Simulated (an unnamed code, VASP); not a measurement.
# CdS (Hawleyite): VASP beside the unnamed code, part 2 of 2

Aim: how closely do two programs agree when they are given the same cell, functional and k mesh?

VASP 6.6.1 and the unnamed code.

So far: Set-up; VASP: G0W0 gap, PBE.

### 3. The unnamed code: G0W0 gap, PBE

Level of this step: the unnamed code beside VASP: G0W0 on Kohn-Sham DFT, plane waves, PBE, G0W0 (unnamed code).

The unnamed code runs on its default PAW (the set named soft_2) files.

The same cell, functional and mesh now go to the unnamed code, which takes its cutoff from its data sets.

input.yaml

```yaml
crystal:
  lattice:
    - [0.0, 2.9582, 2.9582]
    - [2.9582, 0.0, 2.9582]
    - [2.9582, 2.9582, 0.0]
  atoms:
    - { symbol: Cd, position: [0.0, 0.0, 0.0] }
    - { symbol: S, position: [0.25, 0.25, 0.25] }
hamiltonian:
  xc: pbe
  pseudopotentials: { kind: paw }
kpoints:
  mp_grid: { grid: [4, 4, 4] }
scf:
  occupations: { method: fixed }
gw:
  n_empty_bands: 151
  ecut_chi: 120.0
  qp_bands: [v2, c2]
  qp_kpoints: band_edges
  screening: { model: contour_deformation }
```

Started as:

```console
dft run input.yaml --threads 4 --pin off --max-ram 9216MiB --backend cpu --events-out ev --progress --plain --runs-dir out
```

Numbers of over 12 decimals in the logs are rounded to 6 here.

What it wrote:

```text
Engine: dft, aarch64-unknown-linux-gnu
Pseudopotentials: kind: paw
Pseudopotential: Cd, paw, valence charge 20, recommended cutoff 420 eV (normal), Cd.paw
Pseudopotential: S, paw, valence charge 6, recommended cutoff 420 eV (normal), S.paw
Functional definition: PBE
  parameter kappa = 0.804
  parameter beta = 0.066725
  exchange = pbe_x(kappa = kappa, mu = beta*pi^2/3)
  correlation = pbe_c(beta = beta)
Crystal: 2 atoms, lattice volume = 51.774 Å³
Basis set: ecut = 420 eV, 965 PW (Γ)
Bands: 17, of which v1, the nominal top of the filled ones, is band 13 counted from 1 (12 counted from 0)
Symmetry: 24 space group operations
Space group: F-43m (ITA 216), of the structure as read, at distance tolerance 3.7e-5 Å
k-points: 8 of 64 (time reversal used)
Non-local potential: Cd, projectors of the file, l = 0: 3, l = 1: 2, l = 2: 2, l = 3: 1
Non-local potential: S, projectors of the file, l = 0: 2, l = 1: 2, l = 2: 2
PAW form: soft (Blöchl's): semilocal exchange-correlation on the pseudo side does not see the compensation charge
PAW one-centre angular grid: Cd, 590 points (default); XC on 64 Gauss nodes
PAW one-centre angular grid: S, 110 points (default); XC on 64 Gauss nodes
Initial density: superposition of atomic densities (neutral atoms: chi_scale 0, normalization atom), corrected by the library's trained network
Initial wavefunctions: pseudopotential atomic-orbital guess
Functional: x = pbe(κ = 0.804, μ = 0.219515), c = pbe(β = 0.066725)
SCF iter   1: F=—  HF=-9157.796479 eV  |F-HF|=—  |Δ(HF+E_count)|=         —  Δρ=6.04e-4  dr2=1.87e-4  ethr=1.77e-3  ⟨swp⟩=4.9  Hψ=584  notcnv=0  defer=13
preconditioner: auto → none  [insulator: Δε(μ)=1.046 eV  Ē_g=12.177 eV  n_scr=14 (ndim 8)  ℏωp=21.9 eV  f_vac=0.139  ε∞_Penn≈4.2]
SCF iter   2: F=—  HF=-9157.797137 eV  |F-HF|=—  |Δ(HF+E_count)|=   6.58e-4  Δρ=2.47e-4  dr2=1.88e-5  ethr=7.19e-7  ⟨swp⟩=2.8  Hψ=331  notcnv=0  defer=13
SCF iter   3: F=—  HF=-9157.797155 eV  |F-HF|=—  |Δ(HF+E_count)|=   1.85e-5  Δρ=1.13e-4  dr2=2.63e-6  ethr=7.24e-8  ⟨swp⟩=2.1  Hψ=208  notcnv=0  defer=12
SCF iter   4: F=—  HF=-9157.797174 eV  |F-HF|=—  |Δ(HF+E_count)|=   1.91e-5  Δρ=3.53e-5  dr2=4.08e-7  ethr=1.01e-8  ⟨swp⟩=2.0  Hψ=213  notcnv=0  defer=14
iter 5 did not close the SCF: its close was put off for the readings that it lacked (scf_convergence_deferred on its scf_iter line)
SCF iter   5: F=-9157.797174 eV  HF=-9157.797174 eV  |F-HF|=3.15e-8  |Δ(HF+E_count)|=   8.28e-8  Δρ=1.24e-5  dr2=8.08e-8  ethr=1.57e-9  ⟨swp⟩=2.1  Hψ=209  notcnv=0  defer=14
SCF iter   6: F=-9157.797174 eV  HF=-9157.797174 eV  |F-HF|=2.52e-9  |Δ(HF+E_count)|=   1.24e-8  Δρ=7.36e-6  dr2=1.94e-8  ethr=3.11e-10  ⟨swp⟩=3.9  Hψ=506  notcnv=0
SCF 1 converged in 6 iterations: F = -9157.797174 eV  dr2 = 1.94e-8
  greatest PAW one-centre occupation: 1.000 electrons in one spin orbital (limit 2), on the Cd atom at site 0 (counted from 0), in its partial waves of l = 0
NSCF: frozen V_eff on 8 k-points
G₀W₀ screening: q 1/8
G₀W₀ screening: q 2/8 (q-point 5)
G₀W₀ screening: q 3/8 (q-point 6)
G₀W₀ screening: q 4/8 (q-point 2)
G₀W₀ screening: q 5/8 (q-point 4)
G₀W₀ screening: q 6/8 (q-point 8)
G₀W₀ screening: q 7/8 (q-point 3)
G₀W₀ screening: q 8/8 (q-point 7)
G₀W₀ self-energy: k 1/5
G₀W₀ self-energy: k 2/5
G₀W₀ self-energy: k 3/5
G₀W₀ self-energy: k 4/5
G₀W₀ self-energy: k 5/5
NSCF: frozen V_eff on 1 k-points
SCF converged after 6 iterations
Free energy (F): -9157.797174 eV
Harris-Foulkes:  -9157.797174 eV  (|F-HF|=2.52e-9)
Internal energy: -9157.797174 eV  (E = F + TS)
E sigma→0 (E₀):  -9157.797174 eV
Fermi energy:    6.345233 eV
--- Per-component energies (eV) ---
  E_band       = -518.991489
  E_kinetic    = 611.141050
  E_local      = -4075.516531  (includes V_loc(G=0)·N_el)
  E_nonlocal   = 62.190395
  E_hartree    = 1868.661154
  E_xc         = -273.493840
  E_vxc        = -308.559350  (∫ρ·V_xc dr)
  E_paw        = -4683.928645  (= ΣΔE_a)
  E_vpaw       = -545.566895  (= ΣTr[D̂ρ^β])
  E_aug_tail   = 0.000016  (compensation charges beyond the density's cutoff)
  E_ewald      = -2666.850774
  E_smearing   = -0.000000  (= −TS)
  E_closure    = 0.000000  (closes the sum)
  Σ components = -9157.797174   (vs F -9157.797174, Δ=0.00e0)
--- Band table (eV; the first three rows and the last of 8) ---
  k-point 0: bands = [... 9 lower, -0.8325, 6.3452, 6.3452, 6.3452, 7.3866, 12.8614, 12.8614, 12.8614]
  k-point 1: bands = [... 9 lower, -0.8286, 3.9489, 5.9798, 5.9798, 9.0213, 12.5616, 13.3413, 13.3413]
  k-point 2: bands = [... 9 lower, -0.4871, 2.1925, 5.6523, 5.6523, 9.2792, 13.3197, 13.3197, 13.6700]
  k-point 7: bands = [... 9 lower, -0.2662, 2.6393, 4.2613, 4.3029, 11.5766, 11.7711, 13.4691, 14.3755]
--- G₀W₀: contour deformation, 7 samples at zero and on the imaginary axis and 3 off it, 64 q-points, 151 empty bands' worth ---
  eigenvalues of the whole cell's RPA ε∞ on this k-mesh (on a slab, of 1 + 4πα/V) = 11.7227, 11.7227, 11.7227; static W/v taken at q = 0 is 0.085305
  bands read: the sum over 164 bands ends inside a degenerate multiplet in 3 slots, whose members it reads at an even weight; the widest, k=0: bands 163 to 165 (counted from 1) at 2/3 each
  gw.qp_kpoints: band_edges: 5 of 8 stored k-points solved, in 1 pass; an edge of the gap read off the rows below is read off those points alone
    valence top: of the k-points left out ik 5 came nearest to being solved in a further pass, in band 13 (counted from 1, as in the quasiparticle table): it holds the edge there only if its correction is more favourable than any solved in that band by at least 0.710 eV; those differ by 0.128 eV
    conduction bottom: of the k-points left out ik 5 came nearest to being solved in a further pass, in band 14 (counted from 1, as in the quasiparticle table): it holds the edge there only if its correction is more favourable than any solved in that band by at least 2.981 eV; those differ by 0.246 eV
    ik  band        ε_KS         Σx   Σc(E_QP)       V_xc       Z   E_QP_lin       E_QP  E_QP is
     0    12      6.3452   -20.6820     2.3784   -17.7654  0.7169     5.7865     5.8071  root
     0    13      6.3452   -20.6820     2.3784   -17.7654  0.7169     5.7865     5.8071  root
     0    14      7.3866    -8.3933    -3.7921   -12.2852  0.7554     7.4868     7.4864  root
     0    15     12.8614    -6.2934    -4.5474   -11.1350  0.7404    13.1604    13.1555  root
     1    12      5.9798   -20.1024     2.4553   -17.0759  0.7147     5.3844     5.4087  root
     1    13      5.9798   -20.1024     2.4553   -17.0759  0.7147     5.3844     5.4087  root
     1    14      9.0213    -8.6361    -3.9782   -12.8124  0.7466     9.2215     9.2194  root
     1    15     12.5616    -6.8124    -4.4923   -11.5137  0.7321    12.7730    12.7706  root
     2    12      5.6523   -19.5916     2.5396   -16.4532  0.7119     5.0256     5.0535  root
     2    13      5.6523   -19.5916     2.5396   -16.4532  0.7119     5.0256     5.0535  root
     2    14      9.2792    -7.9787    -4.1195   -12.3305  0.7520     9.5144     9.5115  root
     2    15     13.3197    -6.4091    -4.5476   -11.2204  0.7324    13.5874    13.5834  root
     3    12      5.4036   -19.2504     2.5809   -16.0532  0.7104     4.7567     4.7874  root
     3    13      5.4036   -19.2504     2.5809   -16.0532  0.7104     4.7567     4.7874  root
     3    14      9.8275    -8.9451    -4.0162   -13.1665  0.7388    10.0350    10.0327  root
     3    15     11.1639    -6.5774    -4.2404   -11.0384  0.7509    11.3872    11.3845  root
     6    12      4.6092   -18.0544     2.7947   -14.5936  0.7006     3.9036     3.9431  root
     6    13      4.6092   -18.0544     2.7947   -14.5936  0.7006     3.9036     3.9431  root
     6    14      9.9568    -6.1463    -3.7359    -9.8688  0.7617     9.9434     9.9434  root
     6    15     10.6274    -8.6979    -4.2603   -13.2943  0.7434    10.9705    10.9636  root
```

Run time: 12 s. Hardware: 4 threads of Arm Neoverse V1, shared host; peak memory 0.58 GiB.

### 4. Side by side

Known differences besides the potentials themselves: the two programs' PAW sets differ in cores and partial waves; the data sets hold 26 valence electrons in the unnamed code (default PAW (the set named soft_2) files) and 18 in VASP; the cutoff is 420 eV in the unnamed code and 300 eV in VASP; VASP leaves aspherical gradient terms in its spheres out (LASPH is not set), the unnamed code keeps them; the unnamed code integrates over frequency by contour deformation, VASP on a grid of NOMEGA points. Total energies have different zeros and are not compared.

The two programs side by side:

```csv
quantity,unnamed code,VASP,difference
G0W0 gap on the mesh (eV),1.70,1.76,-0.06
PBE gap under it (eV),1.04,1.03,+0.01
```

### 5. Summary of results

```
difference in G0W0 gap on the mesh (G0W0 gap, PBE) : -0.060 eV
```

The difference in G0W0 gap on the mesh is -0.060 eV (G0W0 gap, PBE), within the 0.15 eV picked in this series as the mark of a large difference. Such differences can come from data sets, numerical settings and the points named under the comparisons, not from the functional's error against experiment.

[Lines on the potential files, build, host, timing and source positions are cut from VASP's logs without a mark.]

[Logs are printed without paths, hosts, clocks, repeated set-up lines and the standing remarks that a program may print on its own settings, such as how far it seeks lower states.]

[Hosts, paths, dates, database ids (printed as entryN), source tags and the programs' standing remarks are cut or masked in the printed files.]
